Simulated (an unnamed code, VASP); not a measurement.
# Cross-check of Si3N4 between VASP and the unnamed code, part 2 of 2

One calculation is typed for both programs; each brings its own data sets. How far apart do they land? The cell is taken from a series of runs on this material, whose earlier steps may have relaxed, scaled, displaced or heated it; both programs get it as it stands.

VASP 6.6.1 and the unnamed code.

So far: Set-up; VASP: G0W0 gap, PBE.

## (3) the unnamed code: G0W0 gap, PBE

Level of this step: the unnamed code beside VASP: G0W0 on Kohn-Sham DFT, plane waves, PBE (unnamed code).

The unnamed code runs on its default PAW (the set named soft_2) files.

The same cell, functional and mesh now go to the unnamed code, which takes its cutoff from its data sets.

Input file input.yaml:

```yaml
crystal:
  lattice:
    - [0.0, 3.894618659, 3.894618659]
    - [3.894618659, 0.0, 3.894618659]
    - [3.894618659, 3.894618659, 0.0]
  atoms:
    - { symbol: Si, position: [0.125, 0.125, 0.625] }
    - { symbol: Si, position: [0.125, 0.625, 0.125] }
    - { symbol: Si, position: [0.625, 0.125, 0.125] }
    - { symbol: Si, position: [0.125, 0.125, 0.125] }
    - { symbol: Si, position: [0.75, 0.75, 0.75] }
    - { symbol: Si, position: [0.5, 0.5, 0.5] }
    - { symbol: "N", position: [0.3675422912, 0.3675422912, 0.3675422912] }
    - { symbol: "N", position: [0.3526268735, 0.8824577088, 0.8824577088] }
    - { symbol: "N", position: [0.8824577088, 0.8824577088, 0.3526268735] }
    - { symbol: "N", position: [0.8824577088, 0.3526268735, 0.8824577088] }
    - { symbol: "N", position: [0.3675422912, 0.3675422912, 0.8973731265] }
    - { symbol: "N", position: [0.3675422912, 0.8973731265, 0.3675422912] }
    - { symbol: "N", position: [0.8824577088, 0.8824577088, 0.8824577088] }
    - { symbol: "N", position: [0.8973731265, 0.3675422912, 0.3675422912] }
kpoints:
  mp_grid: { grid: [4, 4, 4] }
hamiltonian:
  xc: pbe
scf:
  occupations: { method: fixed }
gw:
  n_empty_bands: 252
  ecut_chi: 96
  qp_bands: [v4, c4]
  qp_kpoints: band_edges
  screening: { model: contour_deformation }
```

Run with:

```
dft run input.yaml --threads 24 --pin off --max-ram 82944MiB --backend cuda --events-out ev --progress --plain --runs-dir out --devices 1 --max-vram 78GiB
```

Numbers of over 12 decimals in the logs are rounded to 6 here.

The log of the run:

```text
GPUs: using 1 of 1 available (devices: 1).
Engine: dft, aarch64-unknown-linux-gnu
Pseudopotentials: kind: paw
Pseudopotential: Si, paw, valence charge 4, recommended cutoff 420 eV (normal), Si.paw
Pseudopotential: N, paw, valence charge 5, recommended cutoff 420 eV (normal), N.paw
Functional definition: PBE
  parameter kappa = 0.804
  parameter beta = 0.066725
  exchange = pbe_x(kappa = kappa, mu = beta*pi^2/3)
  correlation = pbe_c(beta = beta)
[...]
Crystal: 14 atoms, lattice volume = 118.148 Å³
Basis set: ecut = 420 eV, 2277 PW (Γ)
Bands: 46, of which v1, the nominal top of the filled ones, is band 32 counted from 1 (31 counted from 0)
Symmetry: 48 space group operations
Space group: Fd-3m (ITA 227), of the structure as read, at distance tolerance 4.9e-5 Å
k-points: 8 of 64
Non-local potential: Si, projectors of the file, l = 0: 2, l = 1: 2, l = 2: 2
Non-local potential: N, projectors of the file, l = 0: 2, l = 1: 2, l = 2: 1
PAW form: soft (Blöchl's): semilocal exchange-correlation on the pseudo side does not see the compensation charge
PAW one-centre angular grid: Si, 110 points (default); XC on 64 Gauss nodes
PAW one-centre angular grid: N, 110 points (default); XC on 64 Gauss nodes
Initial density: superposition of atomic densities (neutral atoms: chi_scale 0, normalization atom), corrected by the library's trained network
Initial wavefunctions: pseudopotential atomic-orbital guess
[...]
Functional: x = pbe(κ = 0.804, μ = 0.219515), c = pbe(β = 0.066725)
SCF iter   1: F=—  HF=-6899.810744 eV  |F-HF|=—  |Δ(HF+E_count)|=         —  Δρ=4.05e-3  dr2=3.39e-2  ethr=1.77e-3  ⟨swp⟩=5.0  Hψ=1515  notcnv=0  defer=92
preconditioner: auto → Resta (q_TF=auto, 2.463 Å⁻¹)  ε∞=4.3  [insulator: Δε(μ)=3.363 eV  Ē_g=14.976 eV  n_scr=26 (ndim 8)  ℏωp=27.3 eV  f_vac=0.000  ε∞_Penn≈4.3]
SCF iter   2: F=—  HF=-6899.797830 eV  |F-HF|=—  |Δ(HF+E_count)|=   1.29e-2  Δρ=1.66e-3  dr2=5.33e-3  ethr=5.30e-5  ⟨swp⟩=2.2  Hψ=581  notcnv=0  defer=92
SCF iter   3: F=—  HF=-6899.797307 eV  |F-HF|=—  |Δ(HF+E_count)|=   5.23e-4  Δρ=4.66e-4  dr2=1.56e-4  ethr=8.32e-6  ⟨swp⟩=2.8  Hψ=516  notcnv=0  defer=92
SCF iter   4: F=—  HF=-6899.797372 eV  |F-HF|=—  |Δ(HF+E_count)|=   6.51e-5  Δρ=1.70e-4  dr2=2.02e-5  ethr=2.43e-7  ⟨swp⟩=3.0  Hψ=587  notcnv=0  defer=89
SCF iter   5: F=—  HF=-6899.797384 eV  |F-HF|=—  |Δ(HF+E_count)|=   1.22e-5  Δρ=1.90e-5  dr2=3.26e-7  ethr=3.15e-8  ⟨swp⟩=2.5  Hψ=616  notcnv=0  defer=78
SCF iter   6: F=-6899.797384 eV  HF=-6899.797384 eV  |F-HF|=6.44e-9  |Δ(HF+E_count)|=   2.91e-7  Δρ=4.15e-6  dr2=1.71e-8  ethr=1.56e-10  ⟨swp⟩=16.5  Hψ=2036  notcnv=0
SCF 1 converged in 6 iterations: F = -6899.797384 eV  dr2 = 1.71e-8
  greatest PAW one-centre occupation: 0.789 electrons in one spin orbital (limit 2), on the N atom at site 11 (counted from 0), in its partial waves of l = 0
[...]
NSCF: frozen V_eff on 8 k-points
the band table was solved once the SCF had ended and its energy, with any forces and stress, was formed, with the checks that follow a solve (1540 applications of the Hamiltonian). They found nothing against the state; the energy, forces and stress were not computed again (output.eigenvalues in the input reference)
[...]
NSCF: frozen V_eff on 8 k-points
G₀W₀ screening: q 1/8
[... further progress lines ...]
[...]
NSCF: frozen V_eff on 1 k-points
SCF converged after 6 iterations
Free energy (F): -6899.797384 eV
Harris-Foulkes:  -6899.797384 eV  (|F-HF|=6.44e-9)
Internal energy: -6899.797384 eV  (E = F + TS)
E sigma→0 (E₀):  -6899.797384 eV
Fermi energy:    10.941744 eV
--- Per-component energies (eV) ---
  E_band       = 270.784813
  E_kinetic    = 1360.255605
  E_local      = -1484.121705  (includes V_loc(G=0)·N_el)
  E_nonlocal   = 501.643849
  E_hartree    = 492.008481
  E_xc         = -831.421879
  E_vxc        = -919.176460  (∫ρ·V_xc dr)
  E_paw        = -4098.101723  (= ΣΔE_a)
  E_vpaw       = -171.830714  (= ΣTr[D̂ρ^β])
  E_aug_tail   = 0.000853  (compensation charges beyond the density's cutoff)
  E_ewald      = -2840.060866
  E_smearing   = -0.000000  (= −TS)
  E_closure    = -0.000000  (closes the sum)
  Σ components = -6899.797384   (vs F -6899.797384, Δ=0.00e0)
[...]
0    36     15.8421    -9.3838    -4.4745   -14.8704  0.8312    16.8600    16.8542  root
     1    29     10.4798   -22.0691     3.4594   -18.1041  0.8012     9.9724     9.9741  root
     1    30     10.5266   -21.9539     3.4747   -17.9687  0.8009    10.0143    10.0160  root
     1    31     10.8307   -22.3275     3.3726   -18.5045  0.8030    10.3789    10.3802  root
     1    32     10.8307   -22.3275     3.3726   -18.5045  0.8030    10.3789    10.3802  root
     1    33     15.0537    -8.5500    -4.2427   -13.5766  0.8346    15.8409    15.8376  root
     1    34     15.3103    -8.5533    -4.2313   -13.5648  0.8332    16.0938    16.0905  root
     1    35     15.3103    -8.5533    -4.2313   -13.5648  0.8332    16.0938    16.0905  root
     1    36     16.9277    -9.5841    -4.6272   -15.3004  0.8241    18.0244    18.0168  root
     2    29     10.4959   -22.3358     3.4328   -18.4085  0.8024     9.9997    10.0013  root
     2    30     10.4959   -22.3358     3.4328   -18.4085  0.8024     9.9997    10.0013  root
     2    31     10.6352   -22.0246     3.4124   -18.1340  0.8017    10.1555    10.1570  root
     2    32     10.6352   -22.0246     3.4124   -18.1340  0.8017    10.1555    10.1570  root
     2    33     15.8899    -8.2563    -4.4610   -13.5614  0.8314    16.7383    16.7341  root
     2    34     16.7323    -7.3031    -4.6125   -12.6744  0.8284    17.4949    17.4911  root
     2    35     16.7323    -7.3031    -4.6125   -12.6744  0.8284    17.4949    17.4911  root
     2    36     17.2019    -9.3577    -4.6859   -15.0844  0.8280    18.2496    18.2427  root
     3    29     10.3890   -21.9612     3.4904   -17.9550  0.8005     9.8714     9.8732  root
     3    30     10.4055   -22.2343     3.4388   -18.2809  0.8020     9.8892     9.8910  root
     3    31     10.4055   -22.2343     3.4388   -18.2809  0.8020     9.8892     9.8910  root
     3    32     10.7162   -22.0250     3.4388   -18.1039  0.8015    10.2324    10.2339  root
     3    33     15.3451    -8.3908    -4.3152   -13.4924  0.8337    16.1349    16.1315  root
     3    34     15.9058    -9.0810    -4.2385   -14.1796  0.8285    16.7701    16.7658  root
     3    35     15.9058    -9.0810    -4.2385   -14.1796  0.8285    16.7701    16.7658  root
[...]
7    29      9.9227   -22.0360     3.5251   -17.9359  0.7999     9.3453     9.3476  root
     7    30      9.9227   -22.0360     3.5251   -17.9359  0.7999     9.3453     9.3476  root
     7    31     10.2393   -21.7365     3.4487   -17.7530  0.8009     9.7026     9.7045  root
     7    32     10.2393   -21.7365     3.4487   -17.7530  0.8009     9.7026     9.7045  root
     7    33     17.6091    -8.0730    -4.6605   -13.6347  0.8203    18.5164    18.5103  root
     7    34     17.6091    -8.0730    -4.6605   -13.6347  0.8203    18.5164    18.5103  root
     7    35     18.1183    -8.3463    -4.8508   -14.2105  0.8168    19.1399    19.1317  root
     7    36     18.1183    -8.3463    -4.8508   -14.2105  0.8168    19.1399    19.1317  root
```

It took 2.7 s on 1 × NVIDIA GB200 (shared by up to 2 runs) with 24 threads of Arm Neoverse V2, shared host; peak memory 1.4 GiB.

## (4) Differences

Known differences besides the potentials themselves: fixed occupations in the unnamed code, narrow Gaussian smearing in VASP; the cutoff is 420 eV in the unnamed code and 450 eV in VASP; VASP leaves aspherical gradient terms in its spheres out (LASPH is not set), the unnamed code keeps them; the unnamed code integrates over frequency by contour deformation, VASP on a grid of NOMEGA points. Total energies have different zeros and are not compared.

The two programs side by side:

| quantity | unnamed code | VASP | difference |
| --- | --- | --- | --- |
| G0W0 gap on the mesh (eV) | 4.52 | 4.44 | +0.07 |
| Kohn-Sham gap under it (eV) | 3.37 | 3.36 | +0.01 |

## (5) Summary of results

```
difference in G0W0 gap on the mesh (G0W0 gap, PBE) : 0.074 eV
```

**Reading.** The difference in G0W0 gap on the mesh is 0.074 eV (G0W0 gap, PBE). Such differences can come from data sets, numerical settings and the points named under the comparisons, not from the functional's error against experiment.

[Lines on the potential files, build, host, timing and source positions are cut from VASP's logs without a mark.]

[Logs are printed without paths, hosts, clocks, repeated set-up lines and the standing remarks that a program may print on its own settings, such as how far it seeks lower states.]

[Hosts, paths, dates, database ids (printed as entryN), source tags and the programs' standing remarks are cut or masked in the printed files.]
